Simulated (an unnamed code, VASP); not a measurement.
# Cross-check of AlP between VASP and the unnamed code, part 2 of 2

Aim: how closely do two programs agree when they are given the same cell, functional and k mesh? The cell is taken from a series of runs on this material, whose earlier steps may have relaxed, scaled, displaced or heated it; both programs get it as it stands.

VASP 6.6.1 and the unnamed code.

So far: The structure; the unnamed code: zone-centre phonons, PBE, pair 1; VASP: zone-centre phonons, PBE, pair 1.

## (3) VASP: zone-centre phonons, PBE, pair 1 (continued)

Level of this step: PBE; plane waves and PAW (Al, P) (VASP).

Numbers of over 12 decimals in the logs are rounded to 6 here.

From OUTCAR (step 3):

```text
ion  position               nearest neighbor table
   1  0.332  0.663  0.410-   2 2.30   2 2.32   2 2.32
   2  0.668  0.337  0.410-   1 2.30   1 2.32   1 2.32

  LATTYP: Found a base centered orthorhombic cell.
 ALAT       =     4.0573723300
 B/A-ratio  =     1.6816027257
 C/A-ratio  =     6.0137443684

 Subroutine GETGRP returns: Found  4 space group operations
 (whereof  2 operations were pure point group operations)

The static configuration has the point symmetry C_1h.
 The point group associated with its full space group is C_2v.

 Found     25 irreducible k-points:

   k-points           NKPTS =     25   k-points in BZ     NKDIM =     25   number of bands    NBANDS=     10

   dimension x,y,z NGX =    30 NGY =   30 NGZ =  180
   dimension x,y,z NGXF=    60 NGYF=   60 NGZF=  360

   ENCUT  =  500.0 eV  36.75 Ry    6.06 a.u.   7.40  7.24 44.49*2*pi/ulx,y,z

   NELECT =       8.0000    total number of electrons

 k-points in reciprocal lattice and weights: Automatic mesh
   0.00000000  0.00000000  0.00000000       0.012
   0.11111111 -0.00000000  0.00000000       0.049
   0.22222222 -0.00000000  0.00000000       0.049
   0.33333333  0.00000000  0.00000000       0.049
   0.44444444 -0.00000000  0.00000000       0.049
   0.00000000  0.11111111  0.00000000       0.025
   0.11111111  0.11111111  0.00000000       0.049
   0.22222222  0.11111111  0.00000000       0.049
   0.33333333  0.11111111  0.00000000       0.049
[...]
0.00000000  0.44444444  0.00000000       0.025
   0.11111111  0.44444444  0.00000000       0.025

 dipolmoment           0.000000      0.000000      0.000000 electrons x Angstroem

 average (electrostatic) potential at core
       1 -84.3605       2 -91.3514

  Total       -1.8194276     -0.8228788     -0.0049013      0.0000000      0.0000000      0.0000000
  in kB       -8.6312243     -3.9036736     -0.0232512      0.0000000      0.0000000      0.0000000
  external PRESSURE =      -4.1860497 kB  Pullay stress =       0.0000000 kB

  energy-cutoff  :      500.00
  volume of cell :      337.73
      direct lattice vectors                 reciprocal lattice vectors
     4.057372330  0.000000000  0.000000000     0.246464933  0.146565493  0.000000000
    -2.028686165  3.411444185  0.000000000     0.000000000  0.293130987  0.000000000
     0.000000000  0.000000000 24.400000000     0.000000000  0.000000000  0.040983607

 POSITION                                       TOTAL-FORCE (eV/Angst)
 -----------------------------------------------------------------------------------
      0.00000      2.26333     10.00000        -0.000000      0.000221      0.000000
      2.02869      1.14811     10.00000         0.000000     -0.000221      0.000000
 -----------------------------------------------------------------------------------
    total drift:                                0.000000     -0.000085      0.000002

 Eigenvectors and eigenvalues of the dynamical matrix
 ----------------------------------------------------

[... 22 lines left out ...]
      0.000000  2.263331 10.000000     0.682230   -0.000000    0.000000
      2.028686  1.148114 10.000000     0.731138   -0.000000    0.000000

   6 f/i=    4.393033 THz    27.602241 2PiTHz  146.535809 cm-1    18.168117 meV
             X         Y         Z           dx          dy          dz
      0.000000  2.263331 10.000000     0.000000    0.000000    0.983193
      2.028686  1.148114 10.000000     0.000000    0.000000    0.182568

 ELASTIC MODULI CONTR FROM IONIC RELAXATION (kBar)
 Direction    XX          YY          ZZ          XY          YZ          ZX
 --------------------------------------------------------------------------------
 XX         -26.8765     33.7167     -0.0032     -0.0000      0.0000      0.0000
 YY          33.7167    -42.2978      0.0040      0.0000     -0.0000      0.0000
 ZZ          -0.0032      0.0040     -0.0000     -0.0000     -0.0000      0.0000
 XY          -0.0000      0.0000     -0.0000    -25.2194      0.0000      0.0000
 YZ           0.0000     -0.0000     -0.0000      0.0000     -0.0000      0.0000
 ZX           0.0000      0.0000      0.0000      0.0000      0.0000      0.0000
 --------------------------------------------------------------------------------

 vacuum level on the upper side and lower side of the slab         1.224         1.224
```

The gap is read on the k-mesh alone, so it is an upper bound where the band edges lie off the mesh. Energies printed during the response cycles are not total energies of the cell.

## (4) Comparison

Known differences besides the potentials themselves: fixed occupations in the unnamed code, narrow Gaussian smearing in VASP; the unnamed code cuts the interaction across the vacuum, VASP repeats the sheet with a dipole correction (LDIPOL); the cutoff is 420 eV in the unnamed code and 500 eV in VASP. Total energies have different zeros and are not compared.

Compared:

| quantity | unnamed code | VASP | difference |
| --- | --- | --- | --- |
| frequency 1 of the sorted lists (cm⁻¹) | 0.0 | -146.5 | +146.5 |

That frequency is where the two lists differ most. Here are all the zone-centre modes by rising frequency (cm⁻¹; imaginary ones negative). Three are rigid translations and should lie at zero:

| program | modes |
| --- | --- |
| unnamed code | 0.0, 0.0, 0.0, 86.7, 487.3, 494.3 |
| VASP | -146.5, -0.1, 0.0, 198.4, 486.6, 493.7 |

Not compared: the zone-centre modes one by one (VASP has an acoustic mode far from zero). Where the cell holds vacuum, a pressure given here is an average over it and none of the material.

## (5) VASP: zone-centre phonons, PBE, pair 2

Second derivatives magnify differences that forces hide, and they need a tight electronic threshold.

The input, INCAR:

```
SYSTEM = AlP
PREC = Accurate
ENCUT = 500
EDIFF = 1E-08
NELM = 120
ISMEAR = 0
SIGMA = 0.01
LREAL = .FALSE.
ALGO = Normal
GGA = PE
NBANDS = 10
LORBIT = 11
LWAVE = .FALSE.
LCHARG = .FALSE.
ISIF = 2
LDIPOL = .TRUE.
IDIPOL = 3
DIPOL = 0.5 0.5 0.41
LVHAR = .TRUE.
IBRION = 8
LASPH = .TRUE.
GGA_COMPAT = .FALSE.
EFERMI = MIDGAP
NELMDL = -8
KPAR = 2
```

The input, POSCAR:

```
AlP
1.0
    3.9391964368      0.0000000000      0.0000000000
   -1.9695982184      3.4796730684      0.0000000000
    0.0000000000      0.0000000000     24.4000000000
Al P
1 1
Direct
    0.3343894377      0.6687788755      0.4098360656
    0.6656105623      0.3312211245      0.4098360656
```

The input, KPOINTS:

```
Automatic mesh
0
Gamma
9 9 1
0 0 0
```

The projector-augmented-wave data sets are Al and P (PBE family, release 64).

Run with:

```sh
$ mpirun -np 2 vasp_std
```

Log:

```text
[... set-up lines as in an earlier step ...]
 entering main loop
       N       E                     dE             d eps       ncg     rms          rms(c)
DAV:   1     0.412314262504E+02    0.41231E+02   -0.20935E+03   500   0.470E+02
DAV:   2    -0.460148228696E+01   -0.45833E+02   -0.41492E+02   734   0.789E+01
DAV:   3    -0.985872524669E+01   -0.52572E+01   -0.52477E+01   694   0.331E+01
DAV:   4    -0.997234187686E+01   -0.11362E+00   -0.11357E+00   786   0.621E+00
[...]
DAV:  26    -0.931890111220E+01   -0.23492E-07   -0.97276E-11   748   0.492E-05    0.161E-05
DAV:  27    -0.931890112607E+01   -0.13876E-07   -0.11093E-10   604   0.393E-05    0.167E-05
DAV:  28    -0.931890112659E+01   -0.51534E-09    0.45027E-11   734   0.108E-05
   1 F= -.93189011E+01 E0= -.93189011E+01  d E =0.000000E+00
 Linear response reoptimize wavefunctions to high precision
DAV:   1    -0.931890112668E+01   -0.94815E-10    0.58544E-11   612   0.550E-06
 Linear response DOF=           6
 Linear response progress:
  Degree of freedom:   1/  6
[...]
RMM:  20    -0.510790282368E-01    0.11138E-08   -0.19561E-07   993   0.470E-05    0.115E-07
RMM:  21    -0.510790287776E-01   -0.54079E-09   -0.20884E-07  1001   0.469E-05    0.154E-07
RMM:  22    -0.510790289967E-01   -0.21906E-09   -0.19209E-07   966   0.468E-05    0.815E-08
 first order change of Fermi-energy  -0.70128E-02
 force on displaced ion       2 direction 2 :   0.000 -13.231   0.000
 Linear response progress:
  Degree of freedom:   6/  6
       N       E                     dE             d eps       ncg     rms          rms(c)
RMM:   1    -0.610546984879E-01   -0.61055E-01    0.13531E-02  1157   0.117E+00
RMM:   2    -0.610760146264E-01   -0.21316E-04   -0.12067E-03   896   0.209E-01    0.591E-02
RMM:   3    -0.608900048557E-01    0.18601E-03   -0.27839E-04   862   0.686E-02    0.384E-02
RMM:   4    -0.609915392394E-01   -0.10153E-03   -0.70681E-05   914   0.298E-02    0.143E-02
[...]
RMM:  21    -0.613209783514E-01   -0.12601E-07    0.44815E-08   916   0.458E-05    0.943E-07
RMM:  22    -0.613209805890E-01   -0.22376E-08    0.10965E-07   888   0.456E-05    0.319E-07
RMM:  23    -0.613209817676E-01   -0.11786E-08    0.88060E-08   877   0.456E-05    0.103E-07
 first order change of Fermi-energy   0.90606E-01
 force on displaced ion       2 direction 3 :  -0.000  -0.001  -4.228
 Linear response finished
```

From OUTCAR (step 5):

```text
  Total       -0.5658364     -1.2465760     -0.0049486      0.0000000      0.0000000      0.0000000
  in kB       -2.7106006     -5.9716376     -0.0237057      0.0000000      0.0000000      0.0000000
  external PRESSURE =      -2.9019813 kB  Pullay stress =       0.0000000 kB

 POSITION                                       TOTAL-FORCE (eV/Angst)
 -----------------------------------------------------------------------------------
     -0.00000      2.32713     10.00000         0.000000     -0.000370      0.000000
      1.96960      1.15254     10.00000        -0.000000      0.000370      0.000000
 -----------------------------------------------------------------------------------
    total drift:                               -0.000000      0.000011      0.000003

[... 1 part as in an earlier step ...]

[... 1 further part left out ...]
```

## (6) the unnamed code: zone-centre phonons, PBE, pair 2

The same cell, functional and mesh now go to the unnamed code, which takes its cutoff from its data sets.

The cell is taken from a series of runs on this material, whose earlier steps may have relaxed, scaled, displaced or heated it; both programs get it as it stands.

The input, input.yaml:

```yaml
crystal:
  lattice:
    - [3.9391964368, 0.0, 0.0]
    - [-1.9695982184, 3.4796730684, 0.0]
    - [0.0, 0.0, 24.4]
  atoms:
    - { symbol: Al, position: [0.3343894377, 0.6687788755, 0.4098360656] }
    - { symbol: P, position: [0.6656105623, 0.3312211245, 0.4098360656] }
  periodic: [true, true, false]
kpoints:
  mp_grid: { grid: [9, 9, 1] }
hamiltonian:
  xc: pbe
  pseudopotentials: { kind: paw, paw: { folder: soft_1 } }
scf:
  occupations: { method: fixed }
output:
  eigenvalues: true
phonons:
  method: dfpt
```

Run with:

```sh
$ dft run input.yaml --threads 4 --pin off --max-ram 16384MiB --backend cpu --events-out ev --progress --plain --runs-dir out
```

Log:

```text
[...]
Crystal: 2 atoms, lattice volume = 334.454 Å³
Basis set: ecut = 420 eV, 6597 PW (Γ), exchange–correlation on 54×54×360 points (8 copies of the dense FFT grid, shifted against one another)
Bands: 8, of which v1, the nominal top of the filled ones, is band 4 counted from 1 (3 counted from 0)
Symmetry: 4 space group operations
k-points: 25 of 81 (irreducible under 2 space group operations, time reversal used)
[...]
E sigma→0 (E₀):  -1293.385802 eV
Fermi energy:    -5.345165 eV
[...]
--- Band table (eV; the first three rows and the last of 25) ---
[...]
° read free of the cell's end (the report's vacuum.weakly_bound_levels)
[...]
ASR residual: 1.113e-4 → 0.000e0 eV/Å²; symmetrization residual: 2.712e-6 eV/Å²
[...]
ASR residual per site (eV/Å²): 3.30e-6 1.11e-4
  Γ frequencies (cm⁻¹): 0.00 0.00 0.00 78.76 500.15 503.35
[...]
[key lines of the parts left out:]
SCF converged after 11 iterations
Free energy (F): -1293.385802 eV
```

Elapsed: 9.1 s, on 4 threads of Arm Neoverse V2, shared host; peak memory 0.72 GiB.

## (7) Comparison

The two programs side by side:

| quantity | unnamed code | VASP | difference |
| --- | --- | --- | --- |
| frequency 1 of the sorted lists (cm⁻¹) | 0.0 | -148.9 | +148.9 |

That frequency is where the two lists differ most. Here are all the zone-centre modes by rising frequency (cm⁻¹; imaginary ones negative). Three are rigid translations and should lie at zero:

| program | modes |
| --- | --- |
| unnamed code | 0.0, 0.0, 0.0, 78.8, 500.1, 503.4 |
| VASP | -148.9, -0.1, -0.1, 197.3, 499.5, 502.8 |

Not compared: the zone-centre modes one by one (VASP has an acoustic mode far from zero). Where the cell holds vacuum, a pressure given here is an average over it and none of the material.

## (8) VASP: zone-centre phonons, PBE, pair 3

Second derivatives magnify differences that forces hide, and they need a tight electronic threshold.

INCAR is that of step 5.

The input, POSCAR:

```
AlP
1.0
    3.9391964368      0.0000000000      0.0000000000
   -1.9695982184      3.5137875102      0.0000000000
    0.0000000000      0.0000000000     24.4000000000
Al P
1 1
Direct
    0.3348312866      0.6696625732      0.4098360656
    0.6651687134      0.3303374268      0.4098360656
```

KPOINTS is that of step 5.

Run with:

```sh
$ mpirun -np 2 vasp_std
```

Log:

```text
[... set-up lines as in an earlier step ...]
 entering main loop
       N       E                     dE             d eps       ncg     rms          rms(c)
DAV:   1     0.416833277357E+02    0.41683E+02   -0.20904E+03   500   0.468E+02
DAV:   2    -0.441686181843E+01   -0.46100E+02   -0.42133E+02   714   0.783E+01
DAV:   3    -0.982482632611E+01   -0.54080E+01   -0.53965E+01   706   0.331E+01
DAV:   4    -0.995018657349E+01   -0.12536E+00   -0.12527E+00   790   0.614E+00
[...]
DAV:  26    -0.930387919614E+01   -0.20001E-07   -0.10432E-10   746   0.615E-05    0.494E-05
DAV:  27    -0.930387920715E+01   -0.11002E-07   -0.55148E-11   590   0.444E-05    0.394E-05
DAV:  28    -0.930387920986E+01   -0.27125E-08    0.28261E-11   672   0.242E-05
   1 F= -.93038792E+01 E0= -.93038792E+01  d E =0.000000E+00
 Linear response reoptimize wavefunctions to high precision
DAV:   1    -0.930387920996E+01   -0.10510E-09    0.63620E-11   694   0.727E-06
DAV:   2    -0.930387921004E+01   -0.73101E-10    0.72903E-11   650   0.154E-06
 Linear response DOF=           6
 Linear response progress:
[...]
RMM:  11    -0.510220050462E-01   -0.74856E-07   -0.86748E-09   982   0.617E-05    0.144E-05
RMM:  12    -0.510219797161E-01    0.25330E-07   -0.10814E-07  1027   0.459E-05    0.704E-06
RMM:  13    -0.510219724086E-01    0.73075E-08   -0.63264E-08  1036   0.603E-05    0.841E-06
 first order change of Fermi-energy  -0.10299E-01
 force on displaced ion       2 direction 2 :   0.000 -12.587   0.000
 Linear response progress:
  Degree of freedom:   6/  6
       N       E                     dE             d eps       ncg     rms          rms(c)
RMM:   1    -0.608484659978E-01   -0.60848E-01    0.13617E-02  1163   0.117E+00
RMM:   2    -0.608700331205E-01   -0.21567E-04   -0.12144E-03   891   0.209E-01    0.585E-02
RMM:   3    -0.606827678204E-01    0.18727E-03   -0.27977E-04   860   0.689E-02    0.379E-02
RMM:   4    -0.607830263766E-01   -0.10026E-03   -0.72070E-05   917   0.299E-02    0.142E-02
[...]
RMM:  19    -0.611094101890E-01   -0.59007E-07    0.13494E-07   931   0.282E-05    0.115E-06
RMM:  20    -0.611094227846E-01   -0.12596E-07    0.21408E-08   873   0.260E-05    0.340E-07
RMM:  21    -0.611094327141E-01   -0.99294E-08   -0.27811E-08   873   0.261E-05    0.630E-07
 first order change of Fermi-energy   0.89703E-01
 force on displaced ion       2 direction 3 :   0.000   0.000  -4.253
 Linear response finished
```

From OUTCAR (step 8):

```text
  Total       -0.8029034     -1.8382551     -0.0049063      0.0000000      0.0000000      0.0000000
  in kB       -3.8089117     -8.7205407     -0.0232753      0.0000000      0.0000000      0.0000000
  external PRESSURE =      -4.1842425 kB  Pullay stress =       0.0000000 kB

 POSITION                                       TOTAL-FORCE (eV/Angst)
 -----------------------------------------------------------------------------------
      0.00000      2.35305     10.00000        -0.000000     -0.000389      0.000000
      1.96960      1.16074     10.00000         0.000000      0.000389      0.000000
 -----------------------------------------------------------------------------------
    total drift:                               -0.000000     -0.000088      0.000003

[... 1 part as in an earlier step ...]

[... 1 further part left out ...]
```

## (9) the unnamed code: zone-centre phonons, PBE, pair 3

The same cell, functional and mesh now go to the unnamed code, which takes its cutoff from its data sets.

The cell is taken from a series of runs on this material, whose earlier steps may have relaxed, scaled, displaced or heated it; both programs get it as it stands.

input.yaml, the sections that differ from step 6:

```yaml
crystal:
  lattice:
    - [3.9391964368, 0.0, 0.0]
    - [-1.9695982184, 3.5137875102, 0.0]
    - [0.0, 0.0, 24.4]
  atoms:
    - { symbol: Al, position: [0.3348312866, 0.6696625732, 0.4098360656] }
    - { symbol: P, position: [0.6651687134, 0.3303374268, 0.4098360656] }
  periodic: [true, true, false]
# kpoints, hamiltonian, scf, output, phonons: as in step 6
```

Run with:

```sh
$ dft run input.yaml --threads 4 --pin off --max-ram 16384MiB --backend cpu --events-out ev --progress --plain --runs-dir out
```

Log:

```text
[...]
Crystal: 2 atoms, lattice volume = 337.733 Å³
Basis set: ecut = 420 eV, 6653 PW (Γ), exchange–correlation on 54×54×360 points (8 copies of the dense FFT grid, shifted against one another)
Bands: 8, of which v1, the nominal top of the filled ones, is band 4 counted from 1 (3 counted from 0)
Symmetry: 4 space group operations
k-points: 25 of 81 (irreducible under 2 space group operations, time reversal used)
[...]
E sigma→0 (E₀):  -1293.370993 eV
Fermi energy:    -5.341830 eV
[...]
--- Band table (eV; the first three rows and the last of 25) ---
[...]
° read free of the cell's end (the report's vacuum.weakly_bound_levels)
[...]
ASR residual: 3.756e-5 → 0.000e0 eV/Å²; symmetrization residual: 2.652e-6 eV/Å²
[...]
ASR residual per site (eV/Å²): 1.31e-5 3.76e-5
  Γ frequencies (cm⁻¹): 0.00 0.00 0.00 86.74 487.87 493.79
[...]
[key lines of the parts left out:]
SCF converged after 10 iterations
Free energy (F): -1293.370993 eV
```

It took 9.2 s on 4 threads of Arm Neoverse V2, shared host; peak memory 0.72 GiB.

## (10) Comparison

Both answers:

| quantity | unnamed code | VASP | difference |
| --- | --- | --- | --- |
| frequency 1 of the sorted lists (cm⁻¹) | 0.0 | -146.5 | +146.5 |

That frequency is where the two lists differ most. Here are all the zone-centre modes by rising frequency (cm⁻¹; imaginary ones negative). Three are rigid translations and should lie at zero:

| program | modes |
| --- | --- |
| unnamed code | 0.0, 0.0, 0.0, 86.7, 487.9, 493.8 |
| VASP | -146.5, 0.0, 0.0, 198.4, 487.2, 493.2 |

Not compared: the zone-centre modes one by one (VASP has an acoustic mode far from zero). Where the cell holds vacuum, a pressure given here is an average over it and none of the material.

## (11) Outcome

```
difference in frequency 1 of the sorted lists (zone-centre phonons, PBE, pair 1) : 147 cm⁻¹
difference in frequency 1 of the sorted lists (zone-centre phonons, PBE, pair 2) : 149 cm⁻¹
difference in frequency 1 of the sorted lists (zone-centre phonons, PBE, pair 3) : 147 cm⁻¹
```

**Reading.** The difference in frequency 1 of the sorted lists is 147 cm⁻¹ (zone-centre phonons, PBE, pair 1). What causes the difference of the zone-centre phonons, PBE, pair 1 pair stays open here. What causes the difference of the zone-centre phonons, PBE, pair 2 pair stays open here. What causes the difference of the zone-centre phonons, PBE, pair 3 pair stays open here. 5 further pairs of this series are not shown here. Such differences can come from data sets, numerical settings and the points named under the comparisons, not from the functional's error against experiment.

## Rerun: the dipole correction in a response run

The input of VASP's phonon run in step 5 combines linear response (IBRION = 8) with the dipole correction (LDIPOL). VASP doesn't warn of that, but in this version the combination can spoil the modes that move atoms along the normal. The modes show it: a free slab can be moved in any direction at no cost, so three of them must be zero, yet only two lie within 10 cm⁻¹ of zero.

The rerun leaves the dipole correction out. Changes to INCAR:

```diff
-LDIPOL = .TRUE.
-IDIPOL = 3
-DIPOL = 0.5 0.5 0.41
-LVHAR = .TRUE.
-KPAR = 2
+KPAR = 4
```

KPAR shares the k points among the ranks. The runs of the test:

| run | LDIPOL |
| --- | --- |
| first run | on |
| rerun | off |
| finite displacements | on |

The modes in cm⁻¹, with imaginary ones negative and each column sorted, so that a row need not be the same vibration throughout:

| no. | first run | rerun | finite displacements | unnamed code, unchanged |
| --- | --- | --- | --- | --- |
| 1 | -148.9 | -0.3 | -0.2 | 0.0 |
| 2 | -0.1 | -0.1 | 0.0 | 0.0 |
| 3 | -0.1 | 0.0 | 0.0 | 0.0 |
| 4 | 197.3 | 75.2 | 77.5 | 78.8 |
| 5 | 499.5 | 499.5 | 499.5 | 500.1 |
| 6 | 502.8 | 502.8 | 502.8 | 503.4 |

Finite displacements (IBRION = 6) are an independent check, and do work with the dipole correction. Row by row, the rerun and that check differ by at most 2.4 cm⁻¹. Differences are taken before rounding. The first run was on 2 MPI ranks of AMD EPYC 9R45 (Zen 5), shared host. The new runs used another build of VASP 6.6.1, on 4 MPI ranks of AMD EPYC (Zen 4) in a virtual machine, shared host.

Other runs of this study shared this setting, and were rerun too (modes are numbered from the lowest):

| run | quantity | first | rerun |
| --- | --- | --- | --- |
| PBE phonon run, first cell vector 4.057 Å | mode 1 (cm⁻¹) | -146.5 | -0.2 |
|  | mode 4 (cm⁻¹) | 198.4 | 83.0 |
| PBE phonon run, first cell vector 3.939 Å (step 8) | mode 1 (cm⁻¹) | -146.5 | -0.3 |
|  | mode 4 (cm⁻¹) | 198.4 | 83.1 |

Row by row, the first run and the rerun differ most at no. 1 (-148.9 against -0.3 cm⁻¹) and no. 4 (197.3 against 75.2 cm⁻¹). Row by row, the rerun and the unnamed code differ by at most 3.6 cm⁻¹. The new values replace the first ones. The other numbers above are still those of the first settings.

[Lines on the potential files, build, host, timing and source positions are cut from VASP's logs without a mark.]

[Logs are printed without paths, hosts, clocks, repeated set-up lines and the standing remarks that a program may print on its own settings, such as how far it seeks lower states.]

[Hosts, paths, dates, database ids (printed as entryN), source tags and the programs' standing remarks are cut or masked in the printed files.]

[VASP runs that did not converge can be left out without a line of their own.]
